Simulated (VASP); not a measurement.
# Be4TeSe3 (P-4m2) in VASP: further runs

The runs below take Be4TeSe3 through single point, relaxation of cell and atoms, with PBE.

Everything below comes from runs of VASP 6.6.1. Logs are shortened: lines on timing, memory, paths and dates and some standing lists are left out, and cuts for length are marked.

## 1. Starting point

It takes space group P-4m2 (No. 115, tetragonal). Conventional cell: a = 3.758 Å, b = 3.758 Å, c = 10.589 Å, α = 90.00°, β = 90.00°, γ = 90.00°. Around Be (site symmetry 2mm) lie 4 Se at 2.27 Å. Be (site symmetry 2mm) is surrounded by 2 Se at 2.26 Å and 2 Te at 2.40 Å. Te (site symmetry -4m2) is surrounded by 4 Be at 2.40 Å. Se (site symmetry 2mm) has 4 Be at 2.26 to 2.27 Å as nearest neighbours. Around Se (site symmetry -4m2) lie 4 Be at 2.27 Å.

The cell was built by a generator and needn't be a form met in nature.

## 2. Single point, PBE

Contents of INCAR:

```
ALGO = Fast ; EDIFF = 1E-5
ENCUT = 520 ; GGA = PE
ISIF = 2 ; ISMEAR = 0
LASPH = True ; LCHARG = False
LREAL = Auto ; LWAVE = False
NELM = 80 ; PREC = Normal
SIGMA = 0.05
```

Contents of KPOINTS:

```
k-points
0
Gamma
  5 5 2
```

Contents of POSCAR:

```
Be4TeSe3
1.0
    3.7577600000      0.0000000000      0.0000000000
    0.0000000000      3.7577600000      0.0000000000
    0.0000000000      0.0000000000     10.5893200000
Be Te Se
4 1 3
Direct
    0.5000000000      0.0000000000      0.3801760000
    0.0000000000      0.5000000000      0.6198240000
    0.0000000000      0.5000000000      0.1408400000
    0.5000000000      0.0000000000      0.8591600000
    0.0000000000      0.0000000000      0.0000000000
    0.5000000000      0.5000000000      0.2601670000
    0.0000000000      0.0000000000      0.5000000000
    0.5000000000      0.5000000000      0.7398330000
```

Potentials or basis: VASP PAW PBE potentials, release 64 (Be, Te, Se).

On the command line:

```sh
cat potpaw_PBE.64/Be/POTCAR potpaw_PBE.64/Te/POTCAR potpaw_PBE.64/Se/POTCAR > POTCAR
mpirun -np 1 vasp_std > vasp.out
```

OUTCAR:

```text
EDIFF = 1E-5
   ENCUT = 520
   GGA = PE
   ISIF = 2
   ISMEAR = 0
   LASPH = True
   LREAL = Auto
   NELM = 80
   PREC = Normal

 ion  position               nearest neighbor table
   1  0.500  0.000  0.380-   7 2.27   7 2.27   6 2.27   6 2.27
   2  0.000  0.500  0.620-   7 2.27   7 2.27   8 2.27   8 2.27
   3  0.000  0.500  0.141-   6 2.26   6 2.26   5 2.40   5 2.40
   4  0.500  0.000  0.859-   8 2.26   8 2.26   5 2.40   5 2.40
   5  0.000  0.000  0.000-   3 2.40   4 2.40   3 2.40   4 2.40
   6  0.500  0.500  0.260-   3 2.26   3 2.26   1 2.27   1 2.27
   7  0.000  0.000  0.500-   1 2.27   2 2.27   2 2.27   1 2.27
   8  0.500  0.500  0.740-   4 2.26   4 2.26   2 2.27   2 2.27

  LATTYP: Found a simple tetragonal cell.
 ALAT       =     3.7577600000
 C/A-ratio  =     2.8179873116

  Lattice vectors:

 A1 = (   3.7577600000,   0.0000000000,   0.0000000000)
 A2 = (   0.0000000000,   3.7577600000,   0.0000000000)
 A3 = (   0.0000000000,   0.0000000000,  10.5893200000)

Analysis of symmetry for initial positions (statically):
=====================================================================
 Subroutine PRICEL returns:
 Original cell was already a primitive cell.

 Routine SETGRP: Setting up the symmetry group for a
 simple tetragonal supercell.

 Subroutine GETGRP returns: Found  8 space group operations
 (whereof  8 operations were pure point group operations)
 out of a pool of 16 trial point group operations.

The static configuration has the point symmetry D_2d.

Analysis of symmetry for dynamics (positions and initial velocities):
=====================================================================
 Subroutine PRICEL returns:
 Original cell was already a primitive cell.

 Routine SETGRP: Setting up the symmetry group for a
 simple tetragonal supercell.

 Subroutine GETGRP returns: Found  8 space group operations
 (whereof  8 operations were pure point group operations)
 out of a pool of 16 trial point group operations.

The dynamic configuration has the point symmetry D_2d.

 Subroutine INISYM returns: Found  8 space group operations
 (whereof  8 operations are pure point group operations),
 and found     1 'primitive' translations

----------------------------------------------------------------------------------------

                                     Primitive cell

  volume of cell :     149.5292

  direct lattice vectors                    reciprocal lattice vectors
     3.757760000  0.000000000  0.000000000     0.266115984  0.000000000  0.000000000
     0.000000000  3.757760000  0.000000000     0.000000000  0.266115984  0.000000000
     0.000000000  0.000000000 10.589320000     0.000000000  0.000000000  0.094434770

  length of vectors
     3.757760000  3.757760000 10.589320000     0.266115984  0.266115984  0.094434770

  position of ions in fractional coordinates (direct lattice)
     0.500000000  0.000000000  0.380176000
     0.000000000  0.500000000  0.619824000
     0.000000000  0.500000000  0.140840000
     0.500000000  0.000000000  0.859160000
     0.000000000  0.000000000  0.000000000
     0.500000000  0.500000000  0.260167000
     0.000000000  0.000000000  0.500000000
     0.500000000  0.500000000  0.739833000

  ion indices of the primitive-cell ions
   primitive index   ion index
                 1           1
                 2           2
                 3           3
                 4           4
                 5           5
                 6           6
                 7           7
                 8           8

----------------------------------------------------------------------------------------

 KPOINTS: k-points

Automatic generation of k-mesh.
 Grid dimensions read from file:
 generate k-points for:    5    5    2

 Generating k-lattice:

  Cartesian coordinates                     Fractional coordinates (reciprocal lattice)
     0.053223197  0.000000000  0.000000000     0.200000000  0.000000000  0.000000000
     0.000000000  0.053223197  0.000000000     0.000000000  0.200000000  0.000000000
     0.000000000  0.000000000  0.047217385     0.000000000  0.000000000  0.500000000

  Length of vectors
     0.053223197  0.053223197  0.047217385

  Shift w.r.t. Gamma in fractional coordinates (k-lattice)
     0.000000000  0.000000000  0.000000000

 Subroutine IBZKPT returns following result:
 ===========================================

 Found     12 irreducible k-points:

 Following reciprocal coordinates:
            Coordinates               Weight
  0.000000  0.000000  0.000000      1.000000
  0.200000  0.000000  0.000000      4.000000
  0.400000  0.000000  0.000000      4.000000
  0.200000  0.200000  0.000000      4.000000
  0.400000  0.200000  0.000000      8.000000
  0.400000  0.400000  0.000000      4.000000
  0.000000  0.000000  0.500000      1.000000
  0.200000  0.000000  0.500000      4.000000
  0.400000  0.000000  0.500000      4.000000
  0.200000  0.200000  0.500000      4.000000
  0.400000  0.200000  0.500000      8.000000
  0.400000  0.400000  0.500000      4.000000
   k-points           NKPTS =     12   k-points in BZ     NKDIM =     12   number of bands    NBANDS=     21
   number of dos      NEDOS =    301   number of ions     NIONS =      8
   total plane-waves  NPLWV =  34560
   dimension x,y,z NGX =    24 NGY =   24 NGZ =   60
   dimension x,y,z NGXF=    48 NGYF=   48 NGZF=  120
   ions per type =               4   1   3
   NGX,Y,Z   is equivalent  to a cutoff of  10.62, 10.62,  9.42 a.u.
   NGXF,Y,Z  is equivalent  to a cutoff of  21.24, 21.24, 18.84 a.u.
 SYSTEM =  unknown system
   PREC   = normal    normal or accurate (medium, high low for compatibility)
   ISTART =      0    job   : 0-new  1-cont  2-samecut
   ICHARG =      2    charge: 1-file 2-atom 10-const
   ISPIN  =      1    spin polarized calculation?
   LNONCOLLINEAR =      F non collinear calculations
   LSORBIT =      F    spin-orbit coupling
   LASPH  =      T    aspherical Exc in radial PAW
   ENCUT  =  520.0 eV  38.22 Ry    6.18 a.u.   6.99  6.99 19.69*2*pi/ulx,y,z
   NELM   =     80;   NELMIN=  2; NELMDL= -5     # of ELM steps
   EDIFF  = 0.1E-04   stopping-criterion for ELM
   LREAL  =      T    real-space projection
   EDIFFG = 0.1E-03   stopping-criterion for IOM
   NSW    =      0    number of steps for IOM
   IBRION =     -1    ionic relax: 0-MD 1-quasi-New 2-CG
   NFREE  =      0    steps in history (QN), initial steepest desc. (CG)
   ISIF   =      2    stress and relaxation
   ISYM   =      2    0-nonsym 1-usesym 2-fastsym
   POTIM  = 0.5000    time-step for ionic-motion
   TEBEG  =    0.0;   TEEND  =   0.0 temperature during run
   PSTRESS=    0.0 pullay stress
   NELECT =      32.0000    total number of electrons
   NUPDOWN=      -1.0000    fix difference up-down
   EMIN   =  10.00;   EMAX   =-10.00  energy-range for DOS
   EFERMI =   0.00;   METHOD = LEGACY
   ISMEAR =     0;   SIGMA  =   0.05  broadening in eV -4-tet -1-fermi 0-gaus
   EFERMI_NEDOS =   21; number of points for ismear=-14 and -15
   IALGO  =     68    algorithm
   IMIX   =      4    mixing-type and parameters
     AMIX     =   0.40;   BMIX     =  1.00
     AMIX_MAG =   1.60;   BMIX_MAG =  1.00
  volume/ion in A,a.u.               =      18.69       126.13
  Fermi-wavevector in a.u.,A,eV,Ry     =   0.979226  1.850468 13.046393  0.958883
  Thomas-Fermi vector in A             =   2.110062
   LORBIT       =      0    0 simple, 1 ext, 2 COOP (PROOUT), +10 PAW based schemes
   GGA     = PE    functional components
   LHFCALC =     F    Hartree Fock is set to
   AEXX    =    0.0000 exact exchange contribution
   IVDW    =     0    specifies the selected vdW correction
   LEPSILON=     F    determine dielectric tensor
   LRPA    =     F    only Hartree local field effects (RPA)
 non-spin polarized calculation
 RMM-DIIS sequential band-by-band and
 Gauss-broadening in eV      SIGMA  =   0.05
  energy-cutoff  :      520.00
  volume of cell :      149.53
 maximum number of plane-waves:      4050
   NGX = 13   NGY = 13   NGZ = 39

 number of electron      32.0000002 magnetization

 Free energy of the ion-electron system (eV)
  ---------------------------------------------------
  ext. energy  EPLUGINS =         0.00000000
  ---------------------------------------------------
  free energy    TOTEN  =       -33.95884433 eV

  energy without entropy =      -33.95884433  energy(sigma->0) =      -33.95884433

 E-fermi :   4.1843     XC(G=0):  -9.2477

 val. band max:        3.9335318925   @ k =   0.0000   0.0000   0.0000
 cond. band min:       6.0799658323   @ k =   0.0000   0.0000   0.0000
 fundamental gap:      2.1464339397
 Fermi energy:         4.1843183061

 k-point     1 :       0.0000    0.0000    0.0000
  band No.  band energies     occupation
      1      -9.8952      2.00000
      2      -9.3149      2.00000
      3      -8.7756      2.00000
      4      -7.2513      2.00000
      5      -1.2682      2.00000
      6       0.7347      2.00000
[... 13 lines left out ...]
     20       7.4453      0.00000
     21       7.8866      0.00000

 k-point     2 :       0.2000    0.0000    0.0000
  band No.  band energies     occupation
      1      -9.6763      2.00000
      2      -9.1663      2.00000
      3      -8.6933      2.00000
      4      -7.1084      2.00000
      5      -1.0022      2.00000
      6      -0.4185      2.00000
[... 13 lines left out ...]
     20       8.4248      0.00000
     21       8.6961      0.00000

 k-point     3 :       0.4000    0.0000    0.0000
  band No.  band energies     occupation
      1      -9.1452      2.00000
      2      -8.8945      2.00000
      3      -8.7080      2.00000
      4      -6.8321      2.00000
      5      -1.7134      2.00000
      6      -1.5927      2.00000
[... 13 lines left out ...]
     20       8.7971      0.00000
     21       8.9853      0.00000

 k-point     4 :       0.2000    0.2000    0.0000
  band No.  band energies     occupation
      1      -9.4695      2.00000
      2      -9.0235      2.00000
      3      -8.6138      2.00000
      4      -6.9378      2.00000
      5      -0.7875      2.00000
      6      -0.5307      2.00000
[... 13 lines left out ...]
     20       8.9421      0.00000
     21       9.2353      0.00000

 k-point     5 :       0.4000    0.2000    0.0000
  band No.  band energies     occupation
      1      -8.9799      2.00000
      2      -8.7639      2.00000
      3      -8.6051      2.00000
      4      -6.6105      2.00000
      5      -1.4351      2.00000
      6      -1.3258      2.00000
[... 13 lines left out ...]
     20       8.8255      0.00000
     21       9.1728      0.00000

 k-point     6 :       0.4000    0.4000    0.0000
  band No.  band energies     occupation
      1      -8.6324      2.00000
      2      -8.5297      2.00000
      3      -8.4722      2.00000
      4      -6.1745      2.00000
      5      -1.2267      2.00000
      6      -1.0394      2.00000
[... 13 lines left out ...]
     20       8.0391      0.00000
     21       8.9204      0.00000

 k-point     7 :       0.0000    0.0000    0.5000
  band No.  band energies     occupation
      1      -9.8555      2.00000
      2      -9.4368      2.00000
      3      -8.6525      2.00000
      4      -7.3041      2.00000
      5      -0.7336      2.00000
      6      -0.5937      2.00000
[... 13 lines left out ...]
     20       7.7602      0.00000
     21       7.9418      0.00000

 k-point     8 :       0.2000    0.0000    0.5000
  band No.  band energies     occupation
      1      -9.6434      2.00000
      2      -9.2607      2.00000
      3      -8.6122      2.00000
      4      -7.1315      2.00000
      5      -1.0177      2.00000
      6      -0.8460      2.00000
[... 13 lines left out ...]
     20       8.2472      0.00000
     21       8.9391      0.00000

 k-point     9 :       0.4000    0.0000    0.5000
  band No.  band energies     occupation
      1      -9.1302      2.00000
      2      -8.9262      2.00000
      3      -8.6920      2.00000
      4      -6.8305      2.00000
      5      -1.5951      2.00000
      6      -1.5041      2.00000
[... 13 lines left out ...]
     20       8.6709      0.00000
     21       9.1628      0.00000

 k-point    10 :       0.2000    0.2000    0.5000
  band No.  band energies     occupation
      1      -9.4425      2.00000
      2      -9.0960      2.00000
      3      -8.5594      2.00000
      4      -6.9467      2.00000
      5      -0.9087      2.00000
      6      -0.7937      2.00000
[... 13 lines left out ...]
     20       8.7869      0.00000
     21       8.9623      0.00000

 k-point    11 :       0.4000    0.2000    0.5000
  band No.  band energies     occupation
      1      -8.9677      2.00000
      2      -8.7890      2.00000
      3      -8.5929      2.00000
      4      -6.6095      2.00000
      5      -1.3386      2.00000
      6      -1.2389      2.00000
[... 13 lines left out ...]
     20       8.1772      0.00000
     21       9.8546      0.00000

 k-point    12 :       0.4000    0.4000    0.5000
  band No.  band energies     occupation
      1      -8.6261      2.00000
      2      -8.5414      2.00000
      3      -8.4670      2.00000
      4      -6.1749      2.00000
      5      -1.1333      2.00000
      6      -1.0559      2.00000
[... 13 lines left out ...]
     20       7.5687      0.00000
     21       8.4480      0.00000

------------------------ aborting loop because EDIFF is reached ----------------------------------------

  FORCE on cell =-STRESS in cart. coord.  units (eV):
  Direction    XX          YY          ZZ          XY          YZ          ZX
  --------------------------------------------------------------------------------------
  -------------------------------------------------------------------------------------
  Total        0.0684178      0.0684178     -0.0753255      0.0000000      0.0000000      0.0000000
  in kB        0.7330841      0.7330841     -0.8070982      0.0000000      0.0000000      0.0000000
  external PRESSURE =       0.2196900 kB  Pullay stress =       0.0000000 kB

 VOLUME and BASIS-vectors are now :
 -----------------------------------------------------------------------------
  energy-cutoff  :      520.00
  volume of cell :      149.53
      direct lattice vectors                 reciprocal lattice vectors
     3.757760000  0.000000000  0.000000000     0.266115984  0.000000000  0.000000000
     0.000000000  3.757760000  0.000000000     0.000000000  0.266115984  0.000000000
     0.000000000  0.000000000 10.589320000     0.000000000  0.000000000  0.094434770

 POSITION                                       TOTAL-FORCE (eV/Angst)
 -----------------------------------------------------------------------------------
      1.87888      0.00000      4.02581         0.000000     -0.000000      0.003772
      0.00000      1.87888      6.56351         0.000000     -0.000000     -0.003772
      0.00000      1.87888      1.49140         0.000000     -0.000000     -0.000285
      1.87888      0.00000      9.09792         0.000000     -0.000000      0.000285
      0.00000      0.00000      0.00000         0.000000     -0.000000      0.000000
      1.87888      1.87888      2.75499         0.000000      0.000000     -0.014207
      0.00000      0.00000      5.29466         0.000000     -0.000000      0.000000
      1.87888      1.87888      7.83433        -0.000000      0.000000      0.014207
 -----------------------------------------------------------------------------------
    total drift:                                0.000000     -0.000000      0.000000

  FREE ENERGIE OF THE ION-ELECTRON SYSTEM (eV)
  ---------------------------------------------------
  free  energy   TOTEN  =       -33.9588443285 eV

  energy  without entropy=      -33.9588443285  energy(sigma->0) =      -33.95884433
```

Wall time 21 s (1 thread of Intel Xeon Platinum 8259CL at 2.50GHz (Skylake/Cascade Lake), shared host); peak memory 0.19 GiB.

What came out:

* Free energy: -33.9588 eV
* Pressure: 0.0 GPa
* Largest force: 0.014 eV/Å
* Band gap on the k mesh: 2.15 eV, direct

Forces on the atoms (eV/Å):
```
Be   0.000  0.000  0.004
Be   0.000  0.000 -0.004
Be   0.000  0.000  0.000
Be   0.000  0.000  0.000
Te   0.000  0.000  0.000
Se   0.000  0.000 -0.014
Se   0.000  0.000  0.000
Se   0.000  0.000  0.014
```

Stress tensor (GPa, compression positive):
```
 0.07  0.00  0.00
 0.00  0.07  0.00
 0.00  0.00 -0.08
```

Levels at points of the mesh, in eV from the valence-band top:
```csv
k point,band 14,band 15,band 16,band 17,band 18,band 19
"(0.00, 0.00, 0.00)",-0.26,0.00,0.00,2.15,3.06,3.18
"(0.00, 0.00, 0.50)",-1.19,-0.28,-0.28,2.36,2.63,3.69
```

Caveat: spin-orbit coupling is left out, which moves the levels of the heavy elements; an odd mesh through Γ misses points on the zone boundary, where band edges often lie. PBE gaps usually lie below the measured ones, often by a third to a half.

[end of part 1 of 2]

A closer look at the VASP input:

The output of the VASP run above holds a warning:

```
You have a (more or less) 'small supercell' and for smaller cells
it is recommended to use the reciprocal-space projection scheme!
The real-space optimization is not efficient for small cells and it
is also less accurate ...
Therefore, set LREAL=.FALSE. in the INCAR file.
```

LREAL = Auto evaluates the projectors on a real-space grid. That approximation is meant to save time in large cells, and LREAL = .FALSE. avoids its error.

So the calculation was run again with this line in the INCAR, and nothing else changed:

```
LREAL = .FALSE.
```

The warning no longer appears.

|  | first run | second run |
| --- | --- | --- |
| energy per atom, σ → 0 (eV) | -4.2449 | -4.2448 |
| gap on the k mesh (eV) | 2.15 | 2.15 |
| largest force on an atom, counting any that are held fixed (eV/Å) | 0.014 | 0.003 |

Here the changes are small in absolute terms, which could only be known by checking.

Both runs used VASP 6.6.1, the later one in a build with local bug fixes. The second took 17 s on one core of an Intel Xeon 6975P-C, on a shared host.
